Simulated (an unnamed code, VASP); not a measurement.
# ZrTeSe: VASP beside the unnamed code, part 2 of 2

Wanted: the spread between two codes on one cell, functional and k mesh. Of the first pair: The structure shown is the start of the unnamed-code relaxation below; VASP solves that cell, so the two are compared at the walk's first step.

VASP 6.6.1 and the unnamed code.

So far. Step 3 (VASP: single point, PBE, start cell, pair 1): The run ends at a pressure of 2.98 GPa, with forces up to 3.7 eV/Å. Step 6 (VASP: single point, PBE, relaxed cell, pair 2): The run ends at a pressure of 0.01 GPa, with forces up to 0.027 eV/Å.

## Step 8: VASP: zone-centre phonons, PBE

Level of this step: PBE; plane waves and PAW (Zr_sv, Se, Te) (VASP).

Second derivatives magnify differences that forces hide, and they need a tight electronic threshold.

File INCAR:

```
SYSTEM = ZrTeSe
PREC = Accurate
ENCUT = 500
EDIFF = 1E-08
NELM = 120
ISMEAR = 1
SIGMA = 0.2
LREAL = .FALSE.
ALGO = Normal
GGA = PE
NBANDS = 18
LASPH = .TRUE.
LORBIT = 11
LWAVE = .FALSE.
LCHARG = .FALSE.
ISIF = 2
LDIPOL = .TRUE.
IDIPOL = 3
DIPOL = 0.5 0.5 0.332
LVHAR = .TRUE.
IBRION = 8
GGA_COMPAT = .FALSE.
NELMDL = -8
KPAR = 2
```

File POSCAR:

```
ZrTeSe
1.0
    3.7723131765      0.0000000000      0.0000000000
   -1.8861565882      3.2669190419      0.0000000000
    0.0000000000      0.0000000000     30.0000000000
Zr Se Te
1 1 1
Direct
    0.0000000000      0.0000000000      0.3366579716
    0.3333333333      0.6666666667      0.3881226561
    0.6666666667      0.3333333333      0.2718860391
```

File KPOINTS:

```
Automatic mesh
0
Gamma
12 12 1
0 0 0
```

Potentials, in the order of the species: Zr_sv, Se and Te (PBE family, release 64).

The run is started by

```bash
> mpirun -np 2 vasp_std
```

Numbers of over 12 decimals in the logs are rounded to 6 here.

Log:

```text
[... set-up lines as in an earlier step ...]
 entering main loop
       N       E                     dE             d eps       ncg     rms          rms(c)
DAV:   1     0.162781554676E+03    0.16278E+03   -0.94175E+03   860   0.923E+02
DAV:   2    -0.501622275382E+00   -0.16328E+03   -0.16032E+03   940   0.205E+02
DAV:   3    -0.186451905645E+02   -0.18144E+02   -0.18091E+02  1214   0.634E+01
DAV:   4    -0.196732636138E+02   -0.10281E+01   -0.10257E+01  1070   0.118E+01
[...]
DAV:  29    -0.184850804522E+02   -0.27386E-07    0.77507E-10   614   0.365E-05    0.229E-05
DAV:  30    -0.184850804693E+02   -0.17163E-07    0.82496E-10   574   0.235E-05    0.100E-05
DAV:  31    -0.184850804749E+02   -0.55391E-08    0.84366E-10   562   0.154E-05
   1 F= -.18485080E+02 E0= -.18485106E+02  d E =0.759593E-04
 Linear response reoptimize wavefunctions to high precision
DAV:   1    -0.184850804758E+02   -0.94337E-09    0.87065E-10   608   0.618E-06
DAV:   2    -0.184850804758E+02    0.31832E-10    0.87386E-10   466   0.214E-06
 Linear response DOF=           6
 Linear response progress:
[...]
RMM:  15    -0.419075878033E-01   -0.19951E-07   -0.11600E-07  6752   0.578E-05    0.132E-05
RMM:  16    -0.419076521059E-01   -0.64303E-07    0.77854E-08  6200   0.493E-05    0.851E-06
RMM:  17    -0.419076431231E-01    0.89829E-08   -0.14743E-08  6772   0.293E-05    0.593E-06
 first order change of Fermi-energy   0.25163E-03
 force on displaced ion       3 direction 1 :  -2.321   0.000  -0.001
 Linear response progress:
  Degree of freedom:   6/  6
       N       E                     dE             d eps       ncg     rms          rms(c)
RMM:   1    -0.932566432855E-01   -0.93257E-01   -0.45604E-02  1765   0.121E+00
RMM:   2    -0.770386230644E-01    0.16218E-01   -0.84026E-03  1392   0.423E-01    0.260E-01
RMM:   3    -0.743143905382E-01    0.27242E-02   -0.99266E-03  1314   0.305E-01    0.137E-01
RMM:   4    -0.732664012787E-01    0.10480E-02   -0.74492E-04  1229   0.132E-01    0.842E-02
[...]
RMM:  25    -0.736880967708E-01   -0.42477E-07   -0.99726E-08  1467   0.144E-05    0.150E-06
RMM:  26    -0.736881226013E-01   -0.25830E-07   -0.37559E-08  1371   0.136E-05    0.103E-06
RMM:  27    -0.736881285215E-01   -0.59202E-08    0.16749E-08  1253   0.131E-05    0.525E-07
 first order change of Fermi-energy  -0.85649E+00
 force on displaced ion       3 direction 3 :  -0.000   0.000  -1.826
 Linear response finished
```

From OUTCAR (step 8):

```text
  Total        1.4006109      1.4006109      0.0428874      0.0000000      0.0000000     -0.0000000
  in kB        6.0696089      6.0696089      0.1858544      0.0000000      0.0000000     -0.0000000
  external PRESSURE =       4.1083574 kB  Pullay stress =       0.0000000 kB

 POSITION                                       TOTAL-FORCE (eV/Angst)
 -----------------------------------------------------------------------------------
      0.00000      0.00000     10.09974        -0.000000      0.000000     -0.003853
     -0.00000      2.17795     11.64368        -0.000000     -0.000000      0.017341
      1.88616      1.08897      8.15658         0.000000     -0.000000     -0.013488
 -----------------------------------------------------------------------------------
    total drift:                                0.000000      0.000000     -0.000061

[... 2 further parts left out ...]
```

Energies printed during the response cycles are not total energies of the cell.

## Step 9: unnamed code: zone-centre phonons, PBE

The same cell, functional, mesh and smearing now go to the unnamed code, which takes its cutoff from its data sets.

The cell is taken from a series of runs on this material, whose earlier steps may have relaxed, scaled, displaced or heated it; both programs get it as it stands.

File input.yaml:

```yaml
crystal:
  lattice:
    - [3.7723131765, 0.0, 0.0]
    - [-1.8861565882, 3.2669190419, 0.0]
    - [0.0, 0.0, 30.0]
  atoms:
    - { symbol: Zr, position: [0.0, 0.0, 0.3366579716] }
    - { symbol: Se, position: [0.3333333333, 0.6666666667, 0.3881226561] }
    - { symbol: Te, position: [0.6666666667, 0.3333333333, 0.2718860391] }
  periodic: [true, true, false]
kpoints:
  mp_grid: { grid: [12, 12, 1] }
hamiltonian:
  xc: pbe
  pseudopotentials: { kind: paw, paw: { folder: soft_1 } }
scf:
  occupations: { method: methfessel_paxton, width: 0.2 }
output:
  eigenvalues: true
phonons:
  method: dfpt
```

The run is started by

```bash
> dft run input.yaml --threads 4 --pin off --max-ram 16384MiB --backend cpu --events-out ev --progress --plain --runs-dir out
```

Log:

```text
[...]
Crystal: 3 atoms, lattice volume = 369.715 Å³
Basis set: ecut = 420 eV, 7265 PW (Γ), exchange–correlation on 54×54×432 points (8 copies of the dense FFT grid, shifted against one another)
Bands: 27, of which v1, the nominal top of the filled ones, is band 22 counted from 1 (21 counted from 0)
Symmetry: 6 space group operations
k-points: 43 of 144 (irreducible under 2 space group operations, time reversal used)
[...]
ASR residual: 8.113e-5 → 0.000e0 eV/Å²; symmetrization residual: 9.127e-5 eV/Å²
  ASR residual per site (eV/Å²): 7.66e-5 3.77e-5 8.11e-5
  Γ frequencies (cm⁻¹): 0.00 0.00 0.00 91.81 91.81 147.62 147.62 157.95 252.17
  non-analytic LO–TO correction: not included (Born effective charges unavailable; polar crystals: no LO–TO splitting at Γ)
[key lines of the parts left out:]
SCF converged after 13 iterations
Free energy (F): -16636.326017 eV
Fermi energy:    -4.868215 eV
```

Wall time 1.7 min (4 threads of Arm Neoverse V2, shared host); peak memory 1.8 GiB.

## Step 10: Comparison

What differs besides the data sets and the points named for the pairs above, as far as they apply: the data sets hold 44 valence electrons in the unnamed code (on its PAW soft_1 files) and 24 in VASP; the cutoff is 420 eV in the unnamed code and 500 eV in VASP. Total energies have different zeros and are not compared.

Both answers:

```
                              quantity  unnamed   VASP  difference
frequency 1 of the sorted lists (cm⁻¹)     0.0  -143.3      +143.3
```

That frequency is where the two lists differ most. Here are all the zone-centre modes by rising frequency (cm⁻¹; imaginary ones negative). Three are rigid translations and should lie at zero:

```
program                                                       modes
 unnamed      0.0, 0.0, 0.0, 91.8, 91.8, 147.6, 147.6, 157.9, 252.2
   VASP  -143.3, -0.7, -0.7, 92.3, 92.3, 148.7, 148.7, 158.8, 352.3
```

Not compared: the zone-centre modes one by one (VASP has an acoustic mode far from zero). Where the cell holds vacuum, a pressure given here is an average over it and none of the material.

## Step 11: What the set-up changes

Further runs change the set-up of one program: the unnamed code's method, potentials or start, or VASP's data sets, cutoff or form of LDA. The table gives that difference for each run.

```
                                                                  run  frequency 1 of the sorted lists (cm⁻¹)
                                                             as above                                     143
VASP with the data sets Zr_sv, Se and Te_sv_GW and a cutoff of 600 eV                                     280
```

## Step 12: What came out

```yaml
r_m_s_force_difference_single_point_pbe_start_cell_pair_1: 0.62 % of the r.m.s. force
r_m_s_force_difference_single_point_pbe_relaxed_cell_pair_2: 7.2 meV/Å
difference_in_frequency_1_of_the_sorted_lists_zone_centre_phonons_pbe: 143 cm⁻¹
```

What this shows: The r.m.s. force difference is 7.2 meV/Å (single point, PBE, relaxed cell, pair 2), within the 12 meV/Å picked in this series as the mark of a large difference. The data sets hold unlike numbers of valence electrons (44 in the unnamed code and 24 in VASP), so part of the differences may come from the potentials. Zone-centre phonons, PBE, VASP with the data sets Zr_sv, Se and Te_sv_GW and a cutoff of 600 eV: the difference in frequency 1 of the sorted lists goes from 143 to 280 cm⁻¹. 3 further pairs of this series are not shown here. Such differences can come from data sets, numerical settings and the points named under the comparisons, not from the functional's error against experiment.

## A fault in the set-up: the dipole correction in a response run

The input of VASP's phonon run in step 8 combines linear response (IBRION = 8) with the dipole correction (LDIPOL). VASP doesn't warn of that, but in this version the combination can spoil the modes that move atoms along the normal. The modes show it: a free slab can be moved in any direction at no cost, so three of them must be zero, yet only two lie within 10 cm⁻¹ of zero.

The rerun leaves the dipole correction out. Changes to INCAR:

```diff
-LDIPOL = .TRUE.
-IDIPOL = 3
-DIPOL = 0.5 0.5 0.332
-LVHAR = .TRUE.
-KPAR = 2
+KPAR = 8
```

KPAR shares the k points among the ranks. The runs of the test:

| run | LDIPOL |
| --- | --- |
| first run | on |
| rerun | off |
| finite displacements | on |

The modes in cm⁻¹, with imaginary ones negative and each column sorted, so that a row need not be the same vibration throughout:

| no. | first run | rerun | finite displacements | unnamed code, unchanged |
| --- | --- | --- | --- | --- |
| 1 | -143.3 | -0.1 | -0.1 | 0.0 |
| 2 | -0.7 | -0.1 | -0.1 | 0.0 |
| 3 | -0.7 | 0.0 | 0.0 | 0.0 |
| 4 | 92.3 | 91.9 | 91.9 | 91.8 |
| 5 | 92.3 | 91.9 | 91.9 | 91.8 |
| 6 | 148.7 | 148.2 | 148.2 | 147.6 |
| 7 | 148.7 | 148.2 | 148.2 | 147.6 |
| 8 | 158.8 | 158.1 | 158.1 | 157.9 |
| 9 | 352.3 | 252.4 | 252.6 | 252.2 |

Finite displacements (IBRION = 6) are an independent check, and do work with the dipole correction. Row by row, the rerun and that check differ by at most 0.2 cm⁻¹. The first run was on 2 MPI ranks of AMD EPYC 9R45 (Zen 5), shared host. The new runs used another build of VASP 6.6.1, on 8 MPI ranks of AMD EPYC (Zen 4) in a virtual machine, shared host.

The same test was made on these other runs of the study (modes are numbered from the lowest):

| run | quantity | first | rerun |
| --- | --- | --- | --- |
| PBE phonon run, Zr_sv + Se + Te_sv_GW | mode 1 (cm⁻¹) | -280.1 | -2.0 |
|  | mode 9 (cm⁻¹) | 429.3 | 252.6 |

The run with the data sets Zr_sv, Se and Te_sv_GW had the dipole correction on too, so the difference in frequency given for it above doesn't measure what the data sets change. Row by row, its rerun and the unnamed code differ by at most 2.2 cm⁻¹.

Row by row, the first run and the rerun differ most at no. 1 (-143.3 against -0.1 cm⁻¹) and no. 9 (352.3 against 252.4 cm⁻¹). Row by row, the rerun and the unnamed code differ by at most 0.6 cm⁻¹. The new values replace the first ones. Whatever else rests on the first run is still printed as it gave it, and may be off too.

[Lines on the potential files, build, host, timing and source positions are cut from VASP's logs without a mark.]

[Logs are printed without paths, hosts, clocks, repeated set-up lines and the standing remarks that a program may print on its own settings, such as how far it seeks lower states.]

[Hosts, paths, dates, database ids (printed as entryN), source tags and the programs' standing remarks are cut or masked in the printed files.]

[VASP runs that did not converge can be left out without a line of their own.]
